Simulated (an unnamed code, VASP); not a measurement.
**GaP (F-43m) in two plane-wave programs**

Wanted: the spread between two codes on one cell, functional and k mesh. The cell is taken from a series of runs on this material, whose earlier steps may have relaxed, scaled, displaced or heated it; both programs get it as it stands.

Method: plane waves, with VASP 6.6.1 beside it; HSE06, in the unnamed code.

## Step 1: Set-up

The cell holds 64 atoms: 32 Ga and 32 P. Cell: a = 11.010 Å, b = 11.010 Å, c = 11.010 Å, α = 90.0°, β = 90.0°, γ = 90.0°.

## Step 2: VASP: single point, HSE06

A single point takes one fixed geometry, so differences don't come from the geometry; what else differs is listed under the comparison.

Lines of VASP's logs that name or quote its potential files are left out.

The run reads the wave functions of an earlier VASP run, which isn't shown here.

The input, INCAR:

```
SYSTEM = GaP
PREC = Accurate
ENCUT = 400
EDIFF = 1E-06
NELM = 100
ISMEAR = 0
SIGMA = 0.01
LREAL = Auto
ALGO = Normal
LHFCALC = .TRUE.
AEXX = 0.25
GGA = PE
HFSCREEN = 0.208
LASPH = .TRUE.
NBANDS = 334
PRECFOCK = Fast
LORBIT = 11
LWAVE = .FALSE.
LCHARG = .FALSE.
ISIF = 2
ISYM = 0
```

The input, POSCAR:

```
GaP
1.0
   11.0102569700      0.0000000000      0.0000000000
    0.0000000000      0.0000000000    -11.0102569700
    0.0000000000     11.0102569700      0.0000000000
Ga P
32 32
Direct
    0.0000000000      0.0000000000      0.0000000000
    0.0000000000      0.2500000000      0.2500000000
    0.2500000000      0.0000000000      0.2500000000
    0.2500000000      0.2500000000      0.0000000000
    0.0000000000      0.0000000000      0.5000000000
    0.0000000000      0.2500000000      0.7500000000
    0.2500000000      0.0000000000      0.7500000000
    0.2500000000      0.2500000000      0.5000000000
    0.0000000000      0.5000000000      0.0000000000
    0.0000000000      0.7500000000      0.2500000000
    0.2500000000      0.5000000000      0.2500000000
    0.2500000000      0.7500000000      0.0000000000
    0.0000000000      0.5000000000      0.5000000000
    0.0000000000      0.7500000000      0.7500000000
    0.2500000000      0.5000000000      0.7500000000
    0.2500000000      0.7500000000      0.5000000000
    0.5000000000      0.0000000000      0.0000000000
    0.5000000000      0.2500000000      0.2500000000
    0.7500000000      0.0000000000      0.2500000000
    0.7500000000      0.2500000000      0.0000000000
    0.5000000000      0.0000000000      0.5000000000
    0.5000000000      0.2500000000      0.7500000000
    0.7500000000      0.0000000000      0.7500000000
    0.7500000000      0.2500000000      0.5000000000
    0.5000000000      0.5000000000      0.0000000000
    0.5000000000      0.7500000000      0.2500000000
    0.7500000000      0.5000000000      0.2500000000
    0.7500000000      0.7500000000      0.0000000000
    0.5000000000      0.5000000000      0.5000000000
    0.5000000000      0.7500000000      0.7500000000
    0.7500000000      0.5000000000      0.7500000000
    0.7500000000      0.7500000000      0.5000000000
    0.1250000000      0.1250000000      0.1250000000
    0.1250000000      0.3750000000      0.3750000000
    0.3750000000      0.1250000000      0.3750000000
    0.3750000000      0.3750000000      0.1250000000
    0.1250000000      0.1250000000      0.6250000000
    0.1250000000      0.3750000000      0.8750000000
    0.3750000000      0.1250000000      0.8750000000
    0.3750000000      0.3750000000      0.6250000000
    0.1250000000      0.6250000000      0.1250000000
    0.1250000000      0.8750000000      0.3750000000
    0.3750000000      0.6250000000      0.3750000000
    0.3750000000      0.8750000000      0.1250000000
    0.1250000000      0.6250000000      0.6250000000
    0.1250000000      0.8750000000      0.8750000000
    0.3750000000      0.6250000000      0.8750000000
    0.3750000000      0.8750000000      0.6250000000
    0.6250000000      0.1250000000      0.1250000000
    0.6250000000      0.3750000000      0.3750000000
    0.8750000000      0.1250000000      0.3750000000
    0.8750000000      0.3750000000      0.1250000000
    0.6250000000      0.1250000000      0.6250000000
    0.6250000000      0.3750000000      0.8750000000
    0.8750000000      0.1250000000      0.8750000000
    0.8750000000      0.3750000000      0.6250000000
    0.6250000000      0.6250000000      0.1250000000
    0.6250000000      0.8750000000      0.3750000000
    0.8750000000      0.6250000000      0.3750000000
    0.8750000000      0.8750000000      0.1250000000
    0.6250000000      0.6250000000      0.6250000000
    0.6250000000      0.8750000000      0.8750000000
    0.8750000000      0.6250000000      0.8750000000
    0.8750000000      0.8750000000      0.6250000000
```

The input, KPOINTS:

```
Automatic mesh
0
Gamma
1 1 1
0.25 0.25 0.25
```

Potentials, in the order of the species: Ga_d and P (PBE family, release 64).

On the command line:

```
> export OMP_NUM_THREADS=3
> mpirun -np 1 vasp_std
```

Numbers of over 12 decimals in the logs are rounded to 6 here.

The log of the run:

```text
[banner, memory and clock lines left out]
running    1 mpi-ranks, on    1 nodes
[...]
Offloading initialized ...    1 GPUs detected
[...]
LDA part: xc-table for (Slater+PW92), standard interpolation
|                                                                             |
|           W    W    AA    RRRRR   N    N  II  N    N   GGGG   !!!           |
|           W    W   A  A   R    R  NN   N  II  NN   N  G    G  !!!           |
|           W    W  A    A  R    R  N N  N  II  N N  N  G       !!!           |
|           W WW W  AAAAAA  RRRRR   N  N N  II  N  N N  G  GGG   !            |
|           WW  WW  A    A  R   R   N   NN  II  N   NN  G    G                |
|           W    W  A    A  R    R  N    N  II  N    N   GGGG   !!!           |
|                                                                             |
|     Your generating k-point grid is not commensurate with the symmetry      |
|     of the lattice. This can cause slow convergence with respect to         |
|     k-points for HF-type calculations.                                      |
[...]
|      ) and/or shift your grid to Gamma (G) (e.g. required for               |
|        hexagonal, fcc, and fcc-orthorhombic lattices).                      |
|      ) and/or set KBLOWUP = .FALSE.                                         |
|                                                                             |

 found WAVECAR, reading the header
 POSCAR, INCAR and KPOINTS ok, starting setup
[...]
reading WAVECAR
 the WAVECAR file was read successfully
 initial charge from wavefunction
 entering main loop
       N       E                     dE             d eps       ncg     rms          rms(c)
DAV:   1    -0.345007247965E+03   -0.34501E+03   -0.19780E+01  3424   0.233E+01    0.428E+00
DAV:   2    -0.345072131602E+03   -0.64884E-01   -0.41545E+00  3136   0.664E+00    0.477E+00
DAV:   3    -0.345097697046E+03   -0.25565E-01   -0.80943E-01  3568   0.229E+00    0.553E+00
DAV:   4    -0.345092267035E+03    0.54300E-02   -0.47820E-02  3536   0.597E-01    0.333E+00
[...]
DAV:  12    -0.345085402388E+03    0.42991E-05   -0.36426E-06  2128   0.124E-02    0.339E-02
DAV:  13    -0.345085400511E+03    0.18770E-05   -0.18711E-06  1600   0.874E-03    0.183E-02
DAV:  14    -0.345085399710E+03    0.80066E-06   -0.11228E-06  1568   0.586E-03
   1 F= -.34508540E+03 E0= -.34508540E+03  d E =-.220537E-15
```

Parts of OUTCAR (step 2):

```text
  Total      -18.6156018    -18.6154892    -18.6155904     -0.0000186     -0.0000443     -0.0000068
  in kB      -22.3457687    -22.3456334    -22.3457549     -0.0000223     -0.0000532     -0.0000082
  external PRESSURE =     -22.3457190 kB  Pullay stress =       0.0000000 kB

 POSITION                                       TOTAL-FORCE (eV/Angst)
 -----------------------------------------------------------------------------------
      0.00000      0.00000      0.00000        -0.000000      0.000009     -0.000014
      0.00000      2.75256     -2.75256        -0.000005      0.000005     -0.000002
      2.75256      2.75256      0.00000        -0.000017      0.000008     -0.000007
      2.75256      0.00000     -2.75256         0.000014      0.000017      0.000012
      0.00000      5.50513      0.00000        -0.000001     -0.000032     -0.000012
      0.00000      8.25769     -2.75256        -0.000018     -0.000008     -0.000011
      2.75256      8.25769      0.00000        -0.000002      0.000004     -0.000006
      2.75256      5.50513     -2.75256         0.000035     -0.000013      0.000017
      0.00000      0.00000     -5.50513        -0.000001      0.000016      0.000006
      0.00000      2.75256     -8.25769        -0.000004      0.000003     -0.000002
      2.75256      2.75256     -5.50513        -0.000018      0.000016      0.000015
      2.75256      0.00000     -8.25769         0.000004      0.000008     -0.000000
      0.00000      5.50513     -5.50513        -0.000010      0.000001      0.000010
      0.00000      8.25769     -8.25769         0.000001      0.000004     -0.000005
[...]
-----------------------------------------------------------------------------------
    total drift:                               -0.000001     -0.000026      0.000122

  FREE ENERGIE OF THE ION-ELECTRON SYSTEM (eV)
  ---------------------------------------------------
  free  energy   TOTEN  =      -345.0853997104 eV

  energy  without entropy=     -345.0853997104  energy(sigma->0) =     -345.08539971

[... 2 further parts left out ...]
```

The run ends at a pressure of -2.23 GPa.

## Rerun: VASP summed other k points than those typed

The log of VASP's single point in step 2 has this warning:

```text
 -----------------------------------------------------------------------------
|                                                                             |
|           W    W    AA    RRRRR   N    N  II  N    N   GGGG   !!!           |
|           W    W   A  A   R    R  NN   N  II  NN   N  G    G  !!!           |
|           W    W  A    A  R    R  N N  N  II  N N  N  G       !!!           |
|           W WW W  AAAAAA  RRRRR   N  N N  II  N  N N  G  GGG   !            |
|           WW  WW  A    A  R   R   N   NN  II  N   NN  G    G                |
|           W    W  A    A  R    R  N    N  II  N    N   GGGG   !!!           |
|                                                                             |
|     Your generating k-point grid is not commensurate with the symmetry      |
|     of the lattice. This can cause slow convergence with respect to         |
|     k-points for HF-type calculations.                                      |
|     Suggested SOLUTIONS:                                                    |
|      ) If not already the case, use automatic k-point generation,           |
|      ) and/or shift your grid to Gamma (G) (e.g. required for               |
|        hexagonal, fcc, and fcc-orthorhombic lattices).                      |
|      ) and/or set KBLOWUP = .FALSE.                                         |
|                                                                             |
 -----------------------------------------------------------------------------
```

KPOINTS asks for a 1×1×1 mesh shifted by a quarter step, which is 1 point. The lattice's rotations don't map that mesh onto itself, and even with ISYM = 0 VASP adds its images, so it ran on 4 points. The two programs therefore didn't have the same mesh.

The rerun sets ISYM = -1, which keeps the points as typed. It starts from fresh semilocal orbitals, as the first run did. Changes to INCAR:

```diff
-ISYM = 0
+ISYM = -1
```

VASP rounds the bands to 352 for these ranks. Started by `mpirun -np 32 vasp_std`, it ends with:

```text
DAV:  12    -0.345391071399E+03    0.38425E-05   -0.22195E-06   448   0.957E-03    0.345E-02
DAV:  13    -0.345391069710E+03    0.16893E-05   -0.13418E-06   448   0.610E-03    0.186E-02
DAV:  14    -0.345391068989E+03    0.72070E-06   -0.91663E-07   448   0.552E-03
   1 F= -.34539107E+03 E0= -.34539107E+03  d E =-.717802E-47
```

The runs of the test:

| run | k points | energy (eV) | pressure (GPa) |
| --- | --- | --- | --- |
| first run | 4 | -345.0854 | -2.23 |
| rerun | 1 | -345.3911 | -2.32 |

The warning on the mesh is gone from the rerun's log. The first run was on 1 × NVIDIA H100 80GB HBM3 (shared with other runs) with 1 MPI rank × 3 threads of AMD EPYC 7R13 (Zen 3), shared host. The rerun used another build of VASP 6.6.1, on 32 MPI ranks of AMD EPYC (Zen 4) in a virtual machine, shared host.

The energy goes from -345.0854 to -345.3911 eV. The rerun's values are the ones to compare with the unnamed code's, although the first run had more k points.

(Part 1 of 2 ends here.)

[Lines on the potential files, build, host, timing and source positions are cut from VASP's logs without a mark.]

[Logs are printed without paths, hosts, clocks, repeated set-up lines and the standing remarks that a program may print on its own settings, such as how far it seeks lower states.]

[Hosts, paths, dates, database ids (printed as entryN), source tags and the programs' standing remarks are cut or masked in the printed files.]

[VASP runs that did not converge can be left out without a line of their own.]
